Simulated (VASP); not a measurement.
The system is Co.

```
Co
1.0
     2.50188    0.00000    0.00000
    -1.25094    2.16670    0.00000
     0.00000    0.00000    8.17115
Co
4
Direct
  0.00000 0.00000 0.00000
  0.00000 0.00000 0.50000
  0.33333 0.66667 0.25000
  0.66667 0.33333 0.75000
```

```yaml
Program: VASP 6.6.1
Task: relaxation of cell and atoms
Functional: r2SCAN
Potentials_or_basis: VASP PAW PBE potentials, release 64 (Co)
Cutoff: 600 eV
k_mesh: 14 × 14 × 4
Occupations: fermi-dirac, width 0.1 eV
Spin: no spin polarisation
```

At the start: pressure -22.8 GPa; volume 11.07 Å³/atom.

Q: How do energy, volume and symmetry change on relaxing?

A: Over 8 steps the energy falls by 87.1 meV/atom and the volume is 9.97 Å³/atom (-10.0 %); space group P6_3/mmc (No. 194, to 0.05 Å).

The path:
| step | energy change (eV) | largest force (eV/Å) | pressure (GPa) | volume (Å³) |
| --- | --- | --- | --- | --- |
| 1 | 0.0000 | 0.0000 | -22.79 | 44.29 |
| 2 | 0.3398 | 0.0000 | 50.80 | 34.94 |
| 3 | -0.3479 | 0.0000 | -0.90 | 40.01 |
| 4 | -0.3482 | 0.0000 | -0.17 | 39.90 |
| 5 | -0.3482 | 0.0000 | 0.43 | 39.82 |
| 6 | -0.3482 | 0.0000 | -0.53 | 39.95 |
| 7 | -0.3483 | 0.0000 | -0.04 | 39.88 |
| 8 | -0.3483 | 0.0000 | 0.01 | 39.88 |

Final structure:
```yaml
crystal:
  lattice:
    - [2.41771, 0.00000, 0.00000]
    - [-1.20885, 2.09380, 0.00000]
    - [0.00000, 0.00000, 7.87760]
  atoms:
    - { symbol: Co, position: [0.00000, 0.00000, 0.00000] }
    - { symbol: Co, position: [0.00000, 0.00000, 0.50000] }
    - { symbol: Co, position: [0.33333, 0.66667, 0.25000] }
    - { symbol: Co, position: [0.66667, 0.33333, 0.75000] }
```

Caveat: the PAW data sets were made with another functional, which shifts forces and pressure a little; the run has no spin polarisation.

Cost: the r2SCAN cell relaxation behind this (4 atoms in its input) took 23 min (wall time) on one MPI rank of Intel Xeon 6975P-C (Granite Rapids). Command: `mpirun -np 1 vasp_std > vasp.out`. The host was shared with other jobs, which can slow a run.

A closer look at the VASP input:

There is a warning in the output of the VASP run above:

```
Your highest band is occupied at some k-points! Unless you are
performing a calculation for an insulator or semiconductor, without
unoccupied bands, you have included TOO FEW BANDS!! Please increase
the parameter NBANDS in file INCAR to ensure that the highest band
is unoccupied at all k-points. It is always recommended to include
a few unoccupied bands to accelerate the convergence of
molecular-dynamics runs (even for insulators or semiconductors),
since the presence of unoccupied bands improves wavefunction
prediction and helps to suppress 'band-crossings'.
```

With 22 bands the highest one wasn't always empty. A run without an empty band can't tell whether further states should be occupied, and if they should, its results are off.

So the calculation was run again with this line in the INCAR, and nothing else changed:

```
NBANDS = 31
```

The warning no longer appears.

|  | first run | second run |
| --- | --- | --- |
| relaxed volume per atom (Å³) | 9.97 | 9.97 |
| relaxed length of the first cell vector (Å) | 2.418 | 2.418 |
| relaxed length of the third cell vector (Å) | 7.878 | 7.878 |

Here the values hardly move, which could only be known by checking.

Both runs used VASP 6.6.1, the later one in a build with local bug fixes. The second took 40 min on one core of an Intel Xeon Platinum 8375C, on a shared host.
